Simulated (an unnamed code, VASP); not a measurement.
## BAs: VASP beside the unnamed code

Aim: how closely do two programs agree when they are given the same cell, functional and k mesh? The cell is taken from a series of runs on this material, whose earlier steps may have relaxed, scaled, displaced or heated it; both programs get it as it stands.

Method: plane waves, with VASP 6.6.1 beside it; PBE, in the unnamed code.

## 1. Starting point

The cell holds 2 atoms: 1 B and 1 As. Cell: a = 3.384 Å, b = 3.334 Å, c = 23.800 Å, α = 90.0°, β = 90.0°, γ = 120.5°. Vacuum lies along c.

## 2. VASP: zone-centre phonons, PBE, pair 1

Second derivatives magnify differences that forces hide, and they need a tight electronic threshold.

Lines of VASP's logs that name or quote its potential files are left out.

INCAR

```
SYSTEM = BAs
PREC = Accurate
ENCUT = 500
EDIFF = 1E-08
NELM = 120
ISMEAR = 0
SIGMA = 0.01
LREAL = .FALSE.
ALGO = Normal
GGA = PE
NBANDS = 10
LORBIT = 11
LWAVE = .FALSE.
LCHARG = .FALSE.
ISIF = 2
LDIPOL = .TRUE.
IDIPOL = 3
DIPOL = 0.5 0.5 0.42
LVHAR = .TRUE.
IBRION = 8
LASPH = .TRUE.
GGA_COMPAT = .FALSE.
EFERMI = MIDGAP
NELMDL = -8
KPAR = 2
```

POSCAR

```
BAs
1.0
    3.3844683208      0.0000000000      0.0000000000
   -1.6922341604      2.8724148333      0.0000000000
    0.0000000000      0.0000000000     23.8000000000
B As
1 1
Direct
    0.3323876468      0.6647752936      0.4201680672
    0.6676123532      0.3352247064      0.4201680672
```

KPOINTS

```
Automatic mesh
0
Gamma
9 9 1
0 0 0
```

PAW data sets: B and As (PBE family, release 64).

Started as:

```console
> mpirun -np 2 vasp_std
```

Numbers of over 12 decimals in the logs are rounded to 6 here.

Output:

```text
[banner, memory and clock lines left out]
running    2 mpi-ranks, on    1 nodes
 distrk:  each k-point on    1 cores,    2 groups
 distr:  one band on    1 cores,    1 groups

 POSCAR found type information on POSCAR B As
 POSCAR found :  2 types and       2 ions
 LDA part: xc-table for (Slater+PW92), standard interpolation
 POSCAR, INCAR and KPOINTS ok, starting setup
 FFT: planning ... GRIDC
 FFT: planning ... GRID_SOFT
 FFT: planning ... GRID
 WAVECAR not read
 entering main loop
       N       E                     dE             d eps       ncg     rms          rms(c)
DAV:   1     0.519896139038E+02    0.51990E+02   -0.23922E+03   500   0.504E+02
DAV:   2    -0.619733638680E+01   -0.58187E+02   -0.50882E+02   726   0.854E+01
DAV:   3    -0.113446017354E+02   -0.51473E+01   -0.51163E+01   726   0.376E+01
DAV:   4    -0.113922141962E+02   -0.47612E-01   -0.47599E-01   836   0.409E+00
DAV:   5    -0.113924585295E+02   -0.24433E-03   -0.24427E-03   702   0.204E-01
DAV:   6    -0.113924634469E+02   -0.49174E-05   -0.49171E-05   764   0.192E-02
DAV:   7    -0.113924634562E+02   -0.92348E-08   -0.92231E-08   762   0.106E-03
DAV:   8    -0.113924634563E+02   -0.10482E-09   -0.10344E-09   820   0.832E-05    0.516E+00
DAV:   9    -0.107277042206E+02    0.66476E+00   -0.30852E+00   632   0.637E+00    0.248E+00
DAV:  10    -0.106501765539E+02    0.77528E-01   -0.18208E-01   710   0.214E+00    0.114E+00
DAV:  11    -0.106232384489E+02    0.26938E-01   -0.63857E-02   692   0.119E+00    0.204E-01
DAV:  12    -0.106221988523E+02    0.10396E-02   -0.16324E-03   800   0.203E-01    0.135E-01
DAV:  13    -0.106204679461E+02    0.17309E-02   -0.11404E-03   696   0.169E-01    0.604E-02
DAV:  14    -0.106204381402E+02    0.29806E-04   -0.66062E-05   654   0.377E-02    0.497E-02
[...]
DAV:  20    -0.106217129816E+02   -0.36782E-04   -0.40158E-06   664   0.777E-03    0.141E-03
DAV:  21    -0.106217264354E+02   -0.13454E-04   -0.45419E-07   674   0.252E-03    0.259E-03
DAV:  22    -0.106217331012E+02   -0.66658E-05   -0.26572E-07   656   0.165E-03    0.533E-04
DAV:  23    -0.106217344426E+02   -0.13414E-05   -0.26454E-08   640   0.588E-04    0.302E-04
DAV:  24    -0.106217348352E+02   -0.39266E-06   -0.41833E-09   620   0.242E-04    0.180E-05
DAV:  25    -0.106217349086E+02   -0.73347E-07   -0.50596E-10   608   0.797E-05    0.275E-05
DAV:  26    -0.106217349233E+02   -0.14719E-07   -0.21240E-11   572   0.346E-05    0.144E-05
DAV:  27    -0.106217349268E+02   -0.34415E-08    0.44910E-11   566   0.180E-05
   1 F= -.10621735E+02 E0= -.10621735E+02  d E =0.000000E+00
 Linear response reoptimize wavefunctions to high precision
DAV:   1    -0.106217349267E+02    0.52694E-10    0.69146E-11   632   0.626E-06
 Linear response DOF=           6
 Linear response progress:
  Degree of freedom:   1/  6
       N       E                     dE             d eps       ncg     rms          rms(c)
RMM:   1    -0.459213871675E-01   -0.45921E-01    0.13505E-02  1731   0.116E+00
RMM:   2    -0.432965985135E-01    0.26248E-02   -0.16877E-03  1427   0.251E-01    0.119E-01
RMM:   3    -0.432848672341E-01    0.11731E-04   -0.33814E-04  1314   0.971E-02    0.629E-02
RMM:   4    -0.436104379602E-01   -0.32557E-03   -0.31945E-04  1313   0.909E-02    0.823E-03
RMM:   5    -0.435674268106E-01    0.43011E-04   -0.54259E-06  1425   0.149E-02    0.128E-03
RMM:   6    -0.435670490128E-01    0.37780E-06   -0.14789E-07  1456   0.235E-03    0.430E-04
RMM:   7    -0.435654116307E-01    0.16374E-05   -0.31113E-09  1527   0.651E-04    0.107E-04
RMM:   8    -0.435662595381E-01   -0.84791E-06   -0.17485E-09  1584   0.254E-04    0.223E-05
RMM:   9    -0.435661955223E-01    0.64016E-07   -0.39535E-09  1610   0.109E-04    0.389E-06
RMM:  10    -0.435662301101E-01   -0.34588E-07   -0.96759E-10  1696   0.677E-05    0.272E-06
RMM:  11    -0.435662143440E-01    0.15766E-07    0.32179E-09  1609   0.638E-05    0.669E-07
RMM:  12    -0.435662198223E-01   -0.54783E-08    0.41276E-08  1705   0.609E-05    0.138E-07
 first order change of Fermi-energy   0.51564E-04
 force on displaced ion       1 direction 1 : -24.526   0.038   0.000
 Linear response progress:
  Degree of freedom:   2/  6
       N       E                     dE             d eps       ncg     rms          rms(c)
RMM:   1    -0.451631953617E-01   -0.45163E-01    0.20224E-02  1042   0.116E+00
RMM:   2    -0.434587005918E-01    0.17045E-02   -0.17549E-03   880   0.252E-01    0.118E-01
RMM:   3    -0.434585549511E-01    0.14564E-06   -0.31088E-04   786   0.943E-02    0.629E-02
RMM:   4    -0.437903556803E-01   -0.33180E-03   -0.30397E-04   822   0.898E-02    0.822E-03
RMM:   5    -0.437499296253E-01    0.40426E-04   -0.52701E-06   885   0.146E-02    0.139E-03
RMM:   6    -0.437495395329E-01    0.39009E-06   -0.16655E-07   957   0.241E-03    0.425E-04
RMM:   7    -0.437481279806E-01    0.14116E-05   -0.29345E-08   970   0.656E-04    0.111E-04
RMM:   8    -0.437489238346E-01   -0.79585E-06   -0.16456E-08   989   0.280E-04    0.256E-05
RMM:   9    -0.437488242800E-01    0.99555E-07   -0.12908E-08   972   0.144E-04    0.115E-05
RMM:  10    -0.437489384902E-01   -0.11421E-06   -0.13693E-08  1044   0.112E-04    0.911E-06
RMM:  11    -0.437488450710E-01    0.93419E-07   -0.14505E-08  1059   0.114E-04    0.533E-06
[...]
RMM:   6    -0.448823872388E-01   -0.16464E-04   -0.87921E-07   985   0.383E-03    0.156E-03
RMM:   7    -0.449304765739E-01   -0.48089E-04   -0.33109E-06  1022   0.557E-03    0.633E-04
RMM:   8    -0.449310564458E-01   -0.57987E-06   -0.53346E-07  1032   0.190E-03    0.341E-04
RMM:   9    -0.449315295712E-01   -0.47313E-06   -0.78861E-07  1040   0.200E-03    0.150E-04
RMM:  10    -0.449304498290E-01    0.10797E-05   -0.98336E-08  1089   0.749E-04    0.103E-04
RMM:  11    -0.449284526645E-01    0.19972E-05   -0.91699E-08  1060   0.707E-04    0.408E-05
RMM:  12    -0.449281097348E-01    0.34293E-06   -0.15846E-08  1086   0.238E-04    0.230E-05
RMM:  13    -0.449279003505E-01    0.20938E-06   -0.10223E-08  1078   0.172E-04    0.102E-05
RMM:  14    -0.449279151588E-01   -0.14808E-07   -0.89487E-09  1092   0.104E-04    0.635E-06
RMM:  15    -0.449282536182E-01   -0.33846E-06   -0.84384E-09  1077   0.106E-04    0.296E-06
RMM:  16    -0.449284869733E-01   -0.23336E-06   -0.70674E-09  1067   0.802E-05    0.257E-06
RMM:  17    -0.449286793382E-01   -0.19236E-06   -0.25239E-09  1036   0.781E-05    0.724E-07
RMM:  18    -0.449287001647E-01   -0.20827E-07    0.83756E-09   986   0.738E-05    0.425E-07
RMM:  19    -0.449287153341E-01   -0.15169E-07    0.29423E-10   978   0.733E-05    0.152E-07
RMM:  20    -0.449287156736E-01   -0.33948E-09    0.42529E-09   956   0.729E-05    0.933E-08
 first order change of Fermi-energy   0.36142E-01
 force on displaced ion       1 direction 3 :  -0.000  -0.000   1.927
 Linear response progress:
  Degree of freedom:   4/  6
       N       E                     dE             d eps       ncg     rms          rms(c)
RMM:   1    -0.410405727024E-01   -0.41041E-01    0.45050E-02  1763   0.122E+00
RMM:   2    -0.394861158962E-01    0.15545E-02   -0.17070E-03  1463   0.266E-01    0.121E-01
RMM:   3    -0.395206277568E-01   -0.34512E-04   -0.93329E-05  1317   0.566E-02    0.703E-02
RMM:   4    -0.397786252696E-01   -0.25800E-03   -0.71768E-05  1434   0.498E-02    0.533E-03
RMM:   5    -0.397531656911E-01    0.25460E-04   -0.18769E-06  1433   0.856E-03    0.198E-03
RMM:   6    -0.397474061017E-01    0.57596E-05    0.94994E-08  1501   0.238E-03    0.720E-04
RMM:   7    -0.397509290447E-01   -0.35229E-05   -0.95578E-08  1483   0.884E-04    0.180E-04
RMM:   8    -0.397505767798E-01    0.35226E-06   -0.19868E-08  1551   0.273E-04    0.289E-05
RMM:   9    -0.397505661343E-01    0.10646E-07   -0.26063E-09  1633   0.852E-05    0.745E-06
RMM:  10    -0.397506323013E-01   -0.66167E-07   -0.37744E-09  1643   0.614E-05    0.229E-06
RMM:  11    -0.397506400230E-01   -0.77217E-08   -0.71809E-10  1702   0.533E-05    0.523E-07
 first order change of Fermi-energy  -0.84648E-04
 force on displaced ion       2 direction 1 : -24.528   0.047   0.000
 Linear response progress:
  Degree of freedom:   5/  6
       N       E                     dE             d eps       ncg     rms          rms(c)
RMM:   1    -0.391219238302E-01   -0.39122E-01    0.56792E-02  1074   0.120E+00
RMM:   2    -0.390774918357E-01    0.44432E-04   -0.16391E-03   877   0.262E-01    0.120E-01
RMM:   3    -0.391103293992E-01   -0.32838E-04   -0.85407E-05   804   0.554E-02    0.694E-02
RMM:   4    -0.393539123712E-01   -0.24358E-03   -0.61783E-05   896   0.481E-02    0.549E-03
RMM:   5    -0.393392858719E-01    0.14626E-04   -0.21939E-06   909   0.821E-03    0.231E-03
RMM:   6    -0.393322930281E-01    0.69928E-05   -0.23263E-07   980   0.241E-03    0.744E-04
RMM:   7    -0.393329875871E-01   -0.69456E-06   -0.15039E-08   990   0.701E-04    0.212E-04
RMM:   8    -0.393336143079E-01   -0.62672E-06    0.73297E-10   957   0.344E-04    0.289E-05
RMM:   9    -0.393336285890E-01   -0.14281E-07   -0.35106E-09  1017   0.100E-04    0.178E-05
RMM:  10    -0.393336003720E-01    0.28217E-07   -0.56905E-09  1024   0.939E-05    0.105E-05
RMM:  11    -0.393337246442E-01   -0.12427E-06   -0.85859E-09  1060   0.807E-05    0.115E-05
RMM:  12    -0.393336884852E-01    0.36159E-07   -0.23046E-08  1086   0.774E-05    0.335E-06
RMM:  13    -0.393336725582E-01    0.15927E-07   -0.28461E-08  1098   0.600E-05    0.192E-06
RMM:  14    -0.393336604348E-01    0.12123E-07   -0.15330E-08  1081   0.587E-05    0.818E-07
RMM:  15    -0.393336632206E-01   -0.27859E-08    0.15142E-09  1075   0.571E-05    0.488E-07
 first order change of Fermi-energy  -0.33597E-01
 force on displaced ion       2 direction 2 :   0.000 -25.148   0.000
 Linear response progress:
  Degree of freedom:   6/  6
       N       E                     dE             d eps       ncg     rms          rms(c)
RMM:   1    -0.655354301015E-01   -0.65535E-01    0.17302E-02  1151   0.852E-01
RMM:   2    -0.657628625123E-01   -0.22743E-03   -0.63738E-04   947   0.141E-01    0.697E-02
RMM:   3    -0.650897383131E-01    0.67312E-03   -0.65060E-04   908   0.975E-02    0.369E-02
RMM:   4    -0.650692187542E-01    0.20520E-04   -0.23929E-04   987   0.581E-02    0.180E-02
RMM:   5    -0.653402558714E-01   -0.27104E-03   -0.18439E-05  1028   0.230E-02    0.488E-03
RMM:   6    -0.655096608650E-01   -0.16940E-03   -0.11196E-05  1025   0.120E-02    0.253E-03
RMM:   7    -0.655983911577E-01   -0.88730E-04   -0.53064E-06   987   0.725E-03    0.151E-03
RMM:   8    -0.656037751596E-01   -0.53840E-05   -0.58570E-06  1044   0.578E-03    0.456E-04
RMM:   9    -0.655973939460E-01    0.63812E-05   -0.92065E-07  1074   0.219E-03    0.308E-04
RMM:  10    -0.655886977772E-01    0.86962E-05   -0.31069E-07  1046   0.140E-03    0.124E-04
RMM:  11    -0.655821465531E-01    0.65512E-05   -0.10053E-07  1041   0.707E-04    0.514E-05
RMM:  12    -0.655798798044E-01    0.22667E-05   -0.13210E-08  1082   0.286E-04    0.405E-05
RMM:  13    -0.655788437504E-01    0.10361E-05   -0.10403E-08  1073   0.218E-04    0.129E-05
RMM:  14    -0.655789000091E-01   -0.56259E-07   -0.72750E-09  1091   0.999E-05    0.975E-06
RMM:  15    -0.655793327883E-01   -0.43278E-06   -0.71427E-09  1064   0.985E-05    0.438E-06
RMM:  16    -0.655798003698E-01   -0.46758E-06   -0.76714E-09  1085   0.810E-05    0.273E-06
RMM:  17    -0.655803366780E-01   -0.53631E-06   -0.46599E-09  1065   0.813E-05    0.134E-06
RMM:  18    -0.655804163615E-01   -0.79683E-07    0.39365E-09   992   0.760E-05    0.821E-07
RMM:  19    -0.655804492699E-01   -0.32908E-07   -0.17997E-09   984   0.754E-05    0.262E-07
RMM:  20    -0.655804551986E-01   -0.59287E-08    0.28964E-09   976   0.749E-05    0.847E-08
 first order change of Fermi-energy   0.58913E-01
 force on displaced ion       2 direction 3 :   0.000  -0.000  -5.897
 Linear response finished
```

From OUTCAR (step 2):

```text
ion  position               nearest neighbor table
   1  0.332  0.665  0.420-   2 1.93   2 1.94   2 1.94
   2  0.668  0.335  0.420-   1 1.93   1 1.94   1 1.94

  LATTYP: Found a base centered orthorhombic cell.
 ALAT       =     3.3844683208
 B/A-ratio  =     1.6974097915
 C/A-ratio  =     7.0321237323

 Subroutine GETGRP returns: Found  4 space group operations
 (whereof  2 operations were pure point group operations)

The static configuration has the point symmetry C_1h.
 The point group associated with its full space group is C_2v.

 Found     25 irreducible k-points:

   k-points           NKPTS =     25   k-points in BZ     NKDIM =     25   number of bands    NBANDS=     10

   dimension x,y,z NGX =    28 NGY =   24 NGZ =  180
   dimension x,y,z NGXF=    56 NGYF=   48 NGZF=  360

   ENCUT  =  500.0 eV  36.75 Ry    6.06 a.u.   6.17  6.08 43.39*2*pi/ulx,y,z

   NELECT =       8.0000    total number of electrons

 k-points in reciprocal lattice and weights: Automatic mesh
   0.00000000  0.00000000  0.00000000       0.012
   0.11111111  0.00000000  0.00000000       0.049
   0.22222222  0.00000000  0.00000000       0.049
   0.33333333  0.00000000  0.00000000       0.049
   0.44444444  0.00000000  0.00000000       0.049
   0.00000000  0.11111111  0.00000000       0.025
   0.11111111  0.11111111  0.00000000       0.049
   0.22222222  0.11111111  0.00000000       0.049
   0.33333333  0.11111111  0.00000000       0.049
[...]
0.00000000  0.44444444  0.00000000       0.025
   0.11111111  0.44444444  0.00000000       0.025

 dipolmoment           0.000000      0.000000     -0.000000 electrons x Angstroem

 average (electrostatic) potential at core
       1 -36.6484       2 -58.1596

  Total        0.6801087      1.8066917     -0.0051074      0.0000000      0.0000000      0.0000000
  in kB        4.7094948     12.5106551     -0.0353669      0.0000000      0.0000000      0.0000000
  external PRESSURE =       5.7282610 kB  Pullay stress =       0.0000000 kB

  energy-cutoff  :      500.00
  volume of cell :      231.37
      direct lattice vectors                 reciprocal lattice vectors
     3.384468321  0.000000000  0.000000000     0.295467384  0.174069565  0.000000000
    -1.692234160  2.872414833  0.000000000     0.000000000  0.348139130  0.000000000
     0.000000000  0.000000000 23.800000000     0.000000000  0.000000000  0.042016807

 POSITION                                       TOTAL-FORCE (eV/Angst)
 -----------------------------------------------------------------------------------
      0.00000      1.90951     10.00000         0.000000     -0.004470      0.000000
      1.69223      0.96290     10.00000        -0.000000      0.004470      0.000000
 -----------------------------------------------------------------------------------
    total drift:                               -0.000000     -0.000121     -0.000002

 Eigenvectors and eigenvalues of the dynamical matrix
 ----------------------------------------------------

   1 f  =   25.499456 THz   160.217804 2PiTHz  850.570281 cm-1   105.457227 meV
             X         Y         Z           dx          dy          dz
      0.000000  1.909510 10.000000     0.000000   -0.934794    0.000000
      1.692234  0.962904 10.000000     0.000000    0.355192    0.000000

   2 f  =   25.188586 THz   158.264556 2PiTHz  840.200802 cm-1   104.171576 meV
             X         Y         Z           dx          dy          dz
      0.000000  1.909510 10.000000     0.934820    0.000000    0.000000
      1.692234  0.962904 10.000000    -0.355122   -0.000000    0.000000

   3 f  =    4.854714 THz    30.503070 2PiTHz  161.935843 cm-1    20.077477 meV
             X         Y         Z           dx          dy          dz
      0.000000  1.909510 10.000000     0.000000    0.000000    0.246187
      1.692234  0.962904 10.000000     0.000000    0.000000   -0.969222

   4 f/i=    0.000406 THz     0.002550 2PiTHz    0.013540 cm-1     0.001679 meV
             X         Y         Z           dx          dy          dz
      0.000000  1.909510 10.000000     0.355122    0.000000    0.000000
      1.692234  0.962904 10.000000     0.934820    0.000000    0.000000

   5 f/i=    0.002313 THz     0.014535 2PiTHz    0.077166 cm-1     0.009567 meV
             X         Y         Z           dx          dy          dz
      0.000000  1.909510 10.000000     0.000000   -0.355192    0.000000
      1.692234  0.962904 10.000000     0.000000   -0.934794    0.000000

   6 f/i=    6.919887 THz    43.478932 2PiTHz  230.822584 cm-1    28.618340 meV
             X         Y         Z           dx          dy          dz
      0.000000  1.909510 10.000000     0.000000    0.000000    0.969222
      1.692234  0.962904 10.000000     0.000000    0.000000    0.246187

 ELASTIC MODULI CONTR FROM IONIC RELAXATION (kBar)
 Direction    XX          YY          ZZ          XY          YZ          ZX
 --------------------------------------------------------------------------------
 XX         -44.7997     52.0188     -0.0084      0.0000     -0.0000      0.0000
 YY          52.0188    -60.4012      0.0098      0.0000      0.0000      0.0000
 ZZ          -0.0084      0.0098     -0.0000      0.0000      0.0000      0.0000
 XY           0.0000      0.0000      0.0000    -43.7408      0.0000      0.0000
 YZ          -0.0000      0.0000      0.0000      0.0000     -0.0000      0.0000
 ZX           0.0000      0.0000      0.0000      0.0000      0.0000      0.0000
 --------------------------------------------------------------------------------

 vacuum level on the upper side and lower side of the slab         1.250         1.250
```

The gap is read on the k-mesh alone, so it is an upper bound where the band edges lie off the mesh. Energies printed during the response cycles are not total energies of the cell.

## Going back: the dipole correction in a response run

The input of VASP's phonon run in step 2 combines linear response (IBRION = 8) with the dipole correction (LDIPOL). VASP doesn't warn of that, but in this version the combination can spoil the modes that move atoms along the normal. The modes show it: a free slab can be moved in any direction at no cost, so three of them must be zero, yet only two lie within 10 cm⁻¹ of zero.

The rerun leaves the dipole correction out. Changes to INCAR:

```diff
-LDIPOL = .TRUE.
-IDIPOL = 3
-DIPOL = 0.5 0.5 0.42
-LVHAR = .TRUE.
-KPAR = 2
+KPAR = 4
```

KPAR shares the k points among the ranks. The runs side by side:

| run | LDIPOL |
| --- | --- |
| first run | on |
| rerun | off |
| finite displacements | on |

The modes in cm⁻¹, with imaginary ones negative and each column sorted, so that a row need not be the same vibration throughout:

| no. | first run | rerun | finite displacements |
| --- | --- | --- | --- |
| 1 | -230.8 | -0.1 | 0.0 |
| 2 | -0.1 | 0.0 | 0.0 |
| 3 | 0.0 | 0.0 | 0.0 |
| 4 | 161.9 | 170.1 | 170.4 |
| 5 | 840.2 | 840.2 | 840.4 |
| 6 | 850.6 | 850.6 | 850.8 |

Finite displacements (IBRION = 6) are an independent check, and do work with the dipole correction. Row by row, the rerun and that check differ by at most 0.3 cm⁻¹. The first run was on 2 MPI ranks of Intel Xeon Platinum 8375C at 2.90GHz (Ice Lake), shared host. The new runs used another build of VASP 6.6.1, on 4 MPI ranks of AMD EPYC (Zen 4) in a virtual machine, shared host.

Row by row, the first run and the rerun differ most at no. 1 (-230.8 against -0.1 cm⁻¹) and no. 4 (161.9 against 170.1 cm⁻¹). These values supersede the first ones. Other numbers and conclusions above still rest on the first settings, and may be off too.

(Part 1 of 3 ends here.)

[Lines on the potential files, build, host, timing and source positions are cut from VASP's logs without a mark.]

[Logs are printed without paths, hosts, clocks, repeated set-up lines and the standing remarks that a program may print on its own settings, such as how far it seeks lower states.]

[Hosts, paths, dates, database ids (printed as entryN), source tags and the programs' standing remarks are cut or masked in the printed files.]

[VASP runs that did not converge can be left out without a line of their own.]
